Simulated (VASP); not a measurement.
# HfIn2Se5 (P3m1) in VASP: further runs

Runs on HfIn2Se5. Level: PBE. Tasks: single point.

Program: VASP 6.6.1. These are calculated values, not measurements. Logs are shortened: lines on timing, memory, paths and dates and some standing lists are left out, and cuts for length are marked.

### Step 1. The structure

Symmetry: P3m1, No. 156, trigonal system. The conventional cell has a = 3.965 Å, b = 3.965 Å, c = 17.637 Å, α = 90.00°, β = 90.00°, γ = 120.00°. Hf (site symmetry 3m) has 6 Se at 2.72 to 2.73 Å as nearest neighbours. In (site symmetry 3m) is surrounded by 4 Se at 2.55 to 2.64 Å. In (site symmetry 3m) has 6 Se at 2.68 to 2.86 Å as nearest neighbours. Around Se (site symmetry 3m) lie 3 In at 2.64 Å. Se (site symmetry 3m) has 4 In at 2.55 to 2.86 Å as nearest neighbours. Se (site symmetry 3m) has 3 In at 2.68 Å as nearest neighbours. Around Se (site symmetry 3m) lie 3 Hf at 2.72 Å. Se (site symmetry 3m) is surrounded by 3 Hf at 2.73 Å.

The cell was built by a generator and needn't be a form met in nature.

### Step 2. Single point, PBE

The input, INCAR:

```
SYSTEM = HfIn2Se5
PREC = Normal
ENCUT = 520
EDIFF = 1E-5
ISMEAR = 0
SIGMA = 0.05
LREAL = Auto
LASPH = .TRUE.
NELM = 80
ALGO = Fast
ISIF = 2
LWAVE = .FALSE.
LCHARG = .FALSE.
GGA = PE
```

The input, KPOINTS:

```
Automatic mesh
0
G
  5 5 1
  0 0 0
```

The input, POSCAR:

```
HfIn2Se5
1.0
    3.9654010000      0.0000000000      0.0000000000
   -1.9827010000      3.4341380000      0.0000000000
    0.0000000000      0.0000000000     17.6374300000
Hf In Se
1 2 5
Direct
    0.0000000000      0.0000000000      0.0000810000
    0.6666670000      0.3333330000      0.6219470000
    0.3333330000      0.6666670000      0.3803090000
    0.0000000000      0.0000000000      0.6965050000
    0.6666670000      0.3333330000      0.4775420000
    0.0000000000      0.0000000000      0.3016080000
    0.3333330000      0.6666670000      0.0835650000
    0.6666670000      0.3333330000      0.9154760000
```

Potentials or basis: VASP PAW PBE potentials, release 64 (Hf_pv, In_d, Se).

Run with:

```sh
> cat potpaw_PBE.64/Hf_pv/POTCAR potpaw_PBE.64/In_d/POTCAR potpaw_PBE.64/Se/POTCAR > POTCAR
> mpirun -np 1 vasp_std > vasp.out
```

OUTCAR:

```text
SYSTEM = HfIn2Se5
   PREC = Normal
   ENCUT = 520
   EDIFF = 1E-5
   ISMEAR = 0
   LREAL = Auto
   LASPH = .TRUE.
   NELM = 80
   ISIF = 2
   GGA = PE

 ion  position               nearest neighbor table
   1  0.000  0.000  0.000-   7 2.72   7 2.72   7 2.72   8 2.73   8 2.73   8 2.73
   2  0.667  0.333  0.622-   5 2.55   4 2.64   4 2.64   4 2.64
   3  0.333  0.667  0.380-   6 2.68   6 2.68   6 2.68   5 2.86   5 2.86   5 2.86
   4  0.000  0.000  0.697-   2 2.64   2 2.64   2 2.64
   5  0.667  0.333  0.478-   2 2.55   3 2.86   3 2.86   3 2.86
   6  0.000  0.000  0.302-   3 2.68   3 2.68   3 2.68
   7  0.333  0.667  0.084-   1 2.72   1 2.72   1 2.72
   8  0.667  0.333  0.915-   1 2.73   1 2.73   1 2.73

  LATTYP: Found a hexagonal cell.
 ALAT       =     3.9654010000
 C/A-ratio  =     4.4478301186

  Lattice vectors:

 A1 = (   3.9654010000,   0.0000000000,   0.0000000000)
 A2 = (  -1.9827010000,   3.4341380000,   0.0000000000)
 A3 = (   0.0000000000,   0.0000000000,  17.6374300000)

Analysis of symmetry for initial positions (statically):
=====================================================================
 Subroutine PRICEL returns:
 Original cell was already a primitive cell.

 Routine SETGRP: Setting up the symmetry group for a
 hexagonal supercell.

 Subroutine GETGRP returns: Found  6 space group operations
 (whereof  6 operations were pure point group operations)
 out of a pool of 24 trial point group operations.

The static configuration has the point symmetry C_3v.

Analysis of symmetry for dynamics (positions and initial velocities):
=====================================================================
 Subroutine PRICEL returns:
 Original cell was already a primitive cell.

 Routine SETGRP: Setting up the symmetry group for a
 hexagonal supercell.

 Subroutine GETGRP returns: Found  6 space group operations
 (whereof  6 operations were pure point group operations)
 out of a pool of 24 trial point group operations.

The dynamic configuration has the point symmetry C_3v.

 Subroutine INISYM returns: Found  6 space group operations
 (whereof  6 operations are pure point group operations),
 and found     1 'primitive' translations

[... 86 lines left out ...]
   EDIFF  = 0.1E-04   stopping-criterion for ELM
   LREAL  =      T    real-space projection
   EDIFFG = 0.1E-03   stopping-criterion for IOM
   NSW    =      0    number of steps for IOM
   IBRION =     -1    ionic relax: 0-MD 1-quasi-New 2-CG
   NFREE  =      0    steps in history (QN), initial steepest desc. (CG)
   ISIF   =      2    stress and relaxation
   ISYM   =      2    0-nonsym 1-usesym 2-fastsym
   POTIM  = 0.5000    time-step for ionic-motion
   TEBEG  =    0.0;   TEEND  =   0.0 temperature during run
   PSTRESS=    0.0 pullay stress
   NELECT =      66.0000    total number of electrons
   NUPDOWN=      -1.0000    fix difference up-down
   EMIN   =  10.00;   EMAX   =-10.00  energy-range for DOS
   EFERMI =   0.00;   METHOD = LEGACY
   ISMEAR =     0;   SIGMA  =   0.05  broadening in eV -4-tet -1-fermi 0-gaus
   EFERMI_NEDOS =   21; number of points for ismear=-14 and -15
   IALGO  =     68    algorithm
   IMIX   =      4    mixing-type and parameters
     AMIX     =   0.40;   BMIX     =  1.00
     AMIX_MAG =   1.60;   BMIX_MAG =  1.00
  volume/ion in A,a.u.               =      30.02       202.60
  Fermi-wavevector in a.u.,A,eV,Ry     =   1.064329  2.011291 15.412642  1.132797
  Thomas-Fermi vector in A             =   2.199844
   LORBIT       =      0    0 simple, 1 ext, 2 COOP (PROOUT), +10 PAW based schemes
   GGA     = PE    functional components
   LHFCALC =     F    Hartree Fock is set to
   AEXX    =    0.0000 exact exchange contribution
   IVDW    =     0    specifies the selected vdW correction
   LEPSILON=     F    determine dielectric tensor
   LRPA    =     F    only Hartree local field effects (RPA)
 non-spin polarized calculation
 RMM-DIIS sequential band-by-band and
 Gauss-broadening in eV      SIGMA  =   0.05
  energy-cutoff  :      520.00
  volume of cell :      240.18
 maximum number of plane-waves:      6503
   NGX = 15   NGY = 15   NGZ = 65

 number of electron      66.0000015 magnetization

 Free energy of the ion-electron system (eV)
  ---------------------------------------------------
  ext. energy  EPLUGINS =         0.00000000
  ---------------------------------------------------
  free energy    TOTEN  =       -38.86788655 eV

  energy without entropy =      -38.86788655  energy(sigma->0) =      -38.86788655

 E-fermi :   2.8410     XC(G=0):  -8.5901

 val. band max:        2.5189179942   @ k =   0.2000  -0.0000   0.0000
 cond. band min:       3.3086672031   @ k =   0.4000  -0.0000   0.0000
 fundamental gap:      0.7897492089
 Fermi energy:         2.8410492091

 k-point     1 :       0.0000    0.0000    0.0000
  band No.  band energies     occupation
      1     -29.2178      2.00000
      2     -29.1316      2.00000
      3     -29.1316      2.00000
      4     -12.2937      2.00000
      5     -12.1745      2.00000
      6     -12.1745      2.00000
[... 199 lines left out ...]
     38       5.0831      0.00000
     39       6.2046      0.00000

------------------------ aborting loop because EDIFF is reached ----------------------------------------

  FORCE on cell =-STRESS in cart. coord.  units (eV):
  Direction    XX          YY          ZZ          XY          YZ          ZX
  --------------------------------------------------------------------------------------
  -------------------------------------------------------------------------------------
  Total        0.3293033      0.3293033     -0.0269513     -0.0000000      0.0000000      0.0000000
  in kB        2.1966783      2.1966783     -0.1797838     -0.0000003      0.0000000      0.0000000
  external PRESSURE =       1.4045243 kB  Pullay stress =       0.0000000 kB

 VOLUME and BASIS-vectors are now :
 -----------------------------------------------------------------------------
  energy-cutoff  :      520.00
  volume of cell :      240.18
      direct lattice vectors                 reciprocal lattice vectors
     3.965401000  0.000000000  0.000000000     0.252181305  0.145596981  0.000000000
    -1.982701000  3.434138000  0.000000000     0.000000000  0.291193889  0.000000000
     0.000000000  0.000000000 17.637430000     0.000000000  0.000000000  0.056697603

 POSITION                                       TOTAL-FORCE (eV/Angst)
 -----------------------------------------------------------------------------------
      0.00000      0.00000      0.00143         0.000000      0.000000     -0.007482
      1.98270      1.14471     10.96955         0.000000     -0.000000     -0.010702
     -0.00000      2.28943      6.70767        -0.000000      0.000000     -0.008310
      0.00000      0.00000     12.28456         0.000000      0.000000      0.028809
      1.98270      1.14471      8.42261         0.000000     -0.000000     -0.007534
      0.00000      0.00000      5.31959         0.000000      0.000000     -0.003209
     -0.00000      2.28943      1.47387        -0.000000      0.000000     -0.014062
      1.98270      1.14471     16.14664        -0.000000      0.000000      0.022490
 -----------------------------------------------------------------------------------
    total drift:                               -0.000897      0.000519      0.091871

  FREE ENERGIE OF THE ION-ELECTRON SYSTEM (eV)
  ---------------------------------------------------
  free  energy   TOTEN  =       -38.8678865506 eV

  energy  without entropy=      -38.8678865506  energy(sigma->0) =      -38.86788655
```

OSZICAR:

```text
N       E                     dE             d eps       ncg     rms          rms(c)
DAV:   1     0.586085198665E+03    0.58609E+03   -0.29408E+04   390   0.165E+03
DAV:   2     0.470423127170E+02   -0.53904E+03   -0.52441E+03   413   0.414E+02
DAV:   3    -0.367006155305E+02   -0.83743E+02   -0.81770E+02   493   0.164E+02
[... 12 lines left out ...]
RMM:  16    -0.388689761343E+02    0.26499E-02   -0.34750E-03   501   0.142E-01    0.495E-02
RMM:  17    -0.388683345705E+02    0.64156E-03   -0.11661E-03   475   0.844E-02    0.337E-02
RMM:  18    -0.388679079646E+02    0.42661E-03   -0.97804E-04   478   0.755E-02    0.197E-02
RMM:  19    -0.388678817268E+02    0.26238E-04   -0.50399E-04   471   0.574E-02    0.650E-03
RMM:  20    -0.388678865506E+02   -0.48238E-05   -0.73015E-05   412   0.357E-02
   1 F= -.38867887E+02 E0= -.38867887E+02  d E =-.650862E-20
```

stdout:

```text
POSCAR found type information on POSCAR HfInSe
 POSCAR found :  3 types and       8 ions
 scaLAPACK will be used
 -----------------------------------------------------------------------------
|                                                                             |
|                                                                             |
|     You have a (more or less) 'small supercell' and for smaller cells       |
|     it is recommended to use the reciprocal-space projection scheme!        |
|     The real-space optimization is not efficient for small cells and it     |
|     is also less accurate ...                                               |
|     Therefore, set LREAL=.FALSE. in the INCAR file.                         |
|                                                                             |
 -----------------------------------------------------------------------------

 LDA part: xc-table for (Slater+PW92), standard interpolation
 POSCAR, INCAR and KPOINTS ok, starting setup
 FFT: planning ... GRIDC
 FFT: planning ... GRID_SOFT
 FFT: planning ... GRID
 WAVECAR not read
 entering main loop
```

It took 75 s on 1 thread of AMD EPYC 7R43 (Zen 3), shared host; peak memory 0.2 GiB.

Results:

* Free energy: -38.8679 eV
* Pressure: 0.1 GPa
* Largest force: 0.029 eV/Å
* Band gap on the k mesh: 0.79 eV, indirect (least direct gap 0.92 eV)

Forces on the atoms (eV/Å):
```
Hf   0.000  0.000 -0.007
In   0.000  0.000 -0.011
In   0.000  0.000 -0.008
Se   0.000  0.000  0.029
Se   0.000  0.000 -0.008
Se   0.000  0.000 -0.003
Se   0.000  0.000 -0.014
Se   0.000  0.000  0.022
```

Stress tensor (GPa, compression positive):
```
 0.22  0.00  0.00
 0.00  0.22  0.00
 0.00  0.00 -0.02
```

Caveat: spin-orbit coupling is left out, which moves the levels of the heavy elements; an odd mesh through Γ misses points on the zone boundary, where band edges often lie; this functional lacks dispersion, which binds the layers, so the pressure and a relaxed spacing across them are unreliable. A hybrid or GW would open this gap; PBE tends to underestimate it.

### Step 3. Single point, PBE

This run uses another cell than the first one, of 29.11 Å³/atom, 0.970 times its volume.

INCAR, as its differences from that of step 2:

```diff
@@ -5,3 +5,3 @@
 ISMEAR = 0
-SIGMA = 0.05
+SIGMA = 0.15
 LREAL = Auto
```

The input, KPOINTS:

```
Automatic mesh
0
G
  7 7 2
  0 0 0
```

The input, POSCAR:

```
HfIn2Se5
1.0
    3.9172990000      0.0000000000      0.0000000000
   -1.9586500000      3.3924810000      0.0000000000
    0.0000000000      0.0000000000     17.5258800000
Hf In Se
1 2 5
Direct
    0.0000000000      0.0000000000      0.0000000000
    0.3333330000      0.6666670000      0.3913870000
    0.6666670000      0.3333330000      0.6086130000
    0.6666670000      0.3333330000      0.9140970000
    0.3333330000      0.6666670000      0.0859030000
    0.6666670000      0.3333330000      0.3120720000
    0.3333330000      0.6666670000      0.6879280000
    0.0000000000      0.0000000000      0.5000000000
```

Potentials or basis: VASP PAW PBE potentials, release 64 (Hf_pv, In_d, Se).

Run with:

```sh
> cat potpaw_PBE.64/Hf_pv/POTCAR potpaw_PBE.64/In_d/POTCAR potpaw_PBE.64/Se/POTCAR > POTCAR
> mpirun -np 1 vasp_std > vasp.out
```

OUTCAR:

```text
SYSTEM = HfIn2Se5
   PREC = Normal
   ENCUT = 520
   EDIFF = 1E-5
   ISMEAR = 0
   LREAL = Auto
   LASPH = .TRUE.
   NELM = 80
   ISIF = 2
   GGA = PE

 ion  position               nearest neighbor table
   1  0.000  0.000  0.000-   4 2.72   5 2.72   4 2.72   5 2.72   4 2.72   5 2.72
   2  0.333  0.667  0.391-   6 2.65   6 2.65   6 2.65   8 2.96   8 2.96   8 2.96
   3  0.667  0.333  0.609-   7 2.65   7 2.65   7 2.65   8 2.96   8 2.96   8 2.96
   4  0.667  0.333  0.914-   1 2.72   1 2.72   1 2.72
   5  0.333  0.667  0.086-   1 2.72   1 2.72   1 2.72
[... 878 lines left out ...]
  Total       -0.0428799     -0.0428799      0.0133206      0.0000000      0.0000000     -0.0000000
  in kB       -0.2949717     -0.2949718      0.0916329      0.0000000      0.0000000     -0.0000000
  external PRESSURE =      -0.1661035 kB  Pullay stress =       0.0000000 kB

 VOLUME and BASIS-vectors are now :
 -----------------------------------------------------------------------------
  energy-cutoff  :      520.00
  volume of cell :      232.91
      direct lattice vectors                 reciprocal lattice vectors
     3.917299000  0.000000000  0.000000000     0.255277935  0.147384798  0.000000000
    -1.958650000  3.392481000  0.000000000     0.000000000  0.294769521  0.000000000
     0.000000000  0.000000000 17.525880000     0.000000000  0.000000000  0.057058476

 POSITION                                       TOTAL-FORCE (eV/Angst)
 -----------------------------------------------------------------------------------
      0.00000      0.00000      0.00000         0.000000      0.000000      0.000000
     -0.00000      2.26166      6.85940         0.000000      0.000000      0.001373
      1.95865      1.13083     10.66648        -0.000000     -0.000000     -0.001373
      1.95865      1.13083     16.02035         0.000000     -0.000000      0.005300
     -0.00000      2.26166      1.50553        -0.000000      0.000000     -0.005300
      1.95865      1.13083      5.46934         0.000000     -0.000000     -0.000773
     -0.00000      2.26166     12.05654        -0.000000      0.000000      0.000773
      0.00000      0.00000      8.76294         0.000000      0.000000      0.000000
 -----------------------------------------------------------------------------------
    total drift:                                0.000000     -0.000000      0.000000

  FREE ENERGIE OF THE ION-ELECTRON SYSTEM (eV)
  ---------------------------------------------------
  free  energy   TOTEN  =       -38.8701130213 eV

  energy  without entropy=      -38.8672481675  energy(sigma->0) =      -38.86868059
```

Run time: 3.4 min. Hardware: 1 thread of AMD EPYC 7R43 (Zen 3), shared host; peak memory 0.24 GiB.

What came out:

```
Free energy            : -38.8701 eV
Pressure               : 0.0 GPa
Largest force          : 0.005 eV/Å
Band gap on the k mesh : 0.39 eV, indirect (least direct gap 0.73 eV)
```

Forces in eV/Å, atoms in the order of the input:
```
Hf   0.000  0.000  0.000
In   0.000  0.000  0.001
In   0.000  0.000 -0.001
Se   0.000  0.000  0.005
Se   0.000  0.000 -0.005
Se   0.000  0.000 -0.001
Se   0.000  0.000  0.001
Se   0.000  0.000  0.000
```

Caveat: spin-orbit coupling is left out, which moves the levels of the heavy elements; an odd mesh through Γ misses points on the zone boundary, where band edges often lie; this functional lacks dispersion, which binds the layers, so the pressure and a relaxed spacing across them are unreliable.

A closer look at the VASP input:

The output of the VASP runs behind these results holds a warning:

```
You have a (more or less) 'small supercell' and for smaller cells
it is recommended to use the reciprocal-space projection scheme!
The real-space optimization is not efficient for small cells and it
is also less accurate ...
Therefore, set LREAL=.FALSE. in the INCAR file.
```

LREAL evaluates the projectors on a real-space grid. That approximation is meant to save time in large cells, and LREAL = .FALSE. avoids its error.

Each run in the table below was done again with the change shown and all else as before. The warning no longer appears.

| run | change | quantity | first run | second run |
| --- | --- | --- | --- | --- |
| HfIn2Se5, PBE, 7×7×2 mesh | LREAL Auto → .FALSE. | energy per atom, σ → 0 (eV) | -4.8586 | -4.8579 |
| HfIn2Se5, PBE, 5×5×1 mesh | LREAL Auto → .FALSE. | largest force on an atom (eV/Å) | 0.029 | 0.019 |

The changes in the table are small in absolute terms, which could only be known by checking.

All runs used VASP 6.6.1, the later ones in a build with local bug fixes. The second runs took 48 s to 191 s each on one core of an Intel Xeon, on a shared host.
